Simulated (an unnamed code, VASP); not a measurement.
**One calculation of Eu3Si, two programs**

File INCAR:

```
ALGO = Normal
EDIFF = 1E-7
ENCUT = 520
GGA = PE
ISIF = 2
ISMEAR = 0
ISPIN = 2
LASPH = T
LCHARG = F
LMAXMIX = 6
LORBIT = 11
LREAL = F
LWAVE = F
MAGMOM = 7.7 7.7 7.7 0
NBANDS = 40
NELM = 150
PREC = Accurate
SIGMA = 0.05
```

File KPOINTS:

```
k-points
0
Gamma
  8 8 8
```

Contents of POSCAR:

```
Eu3Si
1.0
    4.9015722731      0.0000000000      0.0000000000
    0.0000000000      4.9015722731      0.0000000000
    0.0000000000      0.0000000000      4.9015722731
Eu Si
3 1
Direct
    0.0000000000      0.5000000000      0.5000000000
    0.5000000000      0.5000000000      0.0000000000
    0.5000000000      0.0000000000      0.5000000000
    0.0000000000      0.0000000000      0.0000000000
```

Input for the unnamed code:

```yaml
crystal:
  lattice:
    - [4.9015722731, 0.0, 0.0]
    - [0.0, 4.9015722731, 0.0]
    - [0.0, 0.0, 4.9015722731]
  atoms:
    - { symbol: Eu, position: [0.0, 0.5, 0.5], spin: 7.7 }
    - { symbol: Eu, position: [0.5, 0.5, 0.0], spin: 7.7 }
    - { symbol: Eu, position: [0.5, 0.0, 0.5], spin: 7.7 }
    - { symbol: Si, position: [0.0, 0.0, 0.0] }
basis:
  ecutwfc: 420
  ecutrho_ratio: 4
kpoints:
  mp_grid: { grid: [8, 8, 8] }
hamiltonian:
  xc: pbe
scf:
  occupations: { method: gaussian, width: 0.05 }
output:
  forces: true
  stress: true
  eigenvalues: true
  populations: true
  write_density: true
  write_potential: true
  elf: true
  volumetric_format: npy
magnetization:
  spin_polarized: true
```

Alike in both runs: task single point; functional PBE; k mesh 8 × 8 × 8; occupations gaussian, width 0.05 eV; collinear spin.

```csv
,VASP,unnamed code
version,VASP 6.6.1,unnamed code
potentials or method,"VASP PAW PBE potentials, release 64 (Eu, Si), cutoff 520 eV","scalar-relativistic, plane waves, PAW"
valence electrons in the cell,55,55
```

|  | VASP | unnamed code | unnamed code less VASP |
| --- | --- | --- | --- |
| gap on the k mesh at the Fermi level (eV) | none | none | - |
| pressure (GPa) | -1.4 | -1.2 | +0.23 |
| net moment per atom (μB) | 5.41 | 5.42 | +0.002 |
| size of the moment on the site where the two differ most (μB) | 6.68 | 7.00 | +0.322 |

Site moments also hang on the region over which each program counts them. A gap of «none» marks a metal or a gap that the smearing closes. The unnamed code's warnings: given moment on shells.

Spin-orbit coupling is off throughout. Noted on VASP's run: too few bands were computed for a metal, which may touch its energy and stress.

How long it took:

- unnamed code: 23 s of wall time on 2 threads of an Arm Neoverse V2, started by `dft run input.yaml --threads 2 --pin off --max-ram 2662MiB --backend cpu --events-out ev --progress --plain --runs-dir out`.

Each time is that of a single run on a shared host, so it is rough. A time includes anything else that the run computed. The unnamed code was a development build. These times show the scale of the cost.

Refining the calculation:

The output of the VASP run above holds a warning:

```
Your highest band is occupied at some k-points! Unless you are
performing a calculation for an insulator or semiconductor, without
unoccupied bands, you have included TOO FEW BANDS!! Please increase
the parameter NBANDS in file INCAR to ensure that the highest band
is unoccupied at all k-points. It is always recommended to include
a few unoccupied bands to accelerate the convergence of
molecular-dynamics runs (even for insulators or semiconductors),
since the presence of unoccupied bands improves wavefunction
prediction and helps to suppress 'band-crossings'.
```

With 40 bands the highest one wasn't always empty. A run without an empty band can't tell whether further states should be occupied, and if they should, its results are off.

The run was repeated with this line in the INCAR, and nothing else changed:

```
NBANDS = 56
```

The warning no longer appears.

|  | first run | second run |
| --- | --- | --- |
| pressure (GPa) | -1.43 | -1.43 |
| size of the cell's net moment (μB) | 21.66 | 21.66 |

Here the values hardly move, which could only be known by checking.

Both runs used VASP 6.6.1, the later one in a build with local bug fixes.
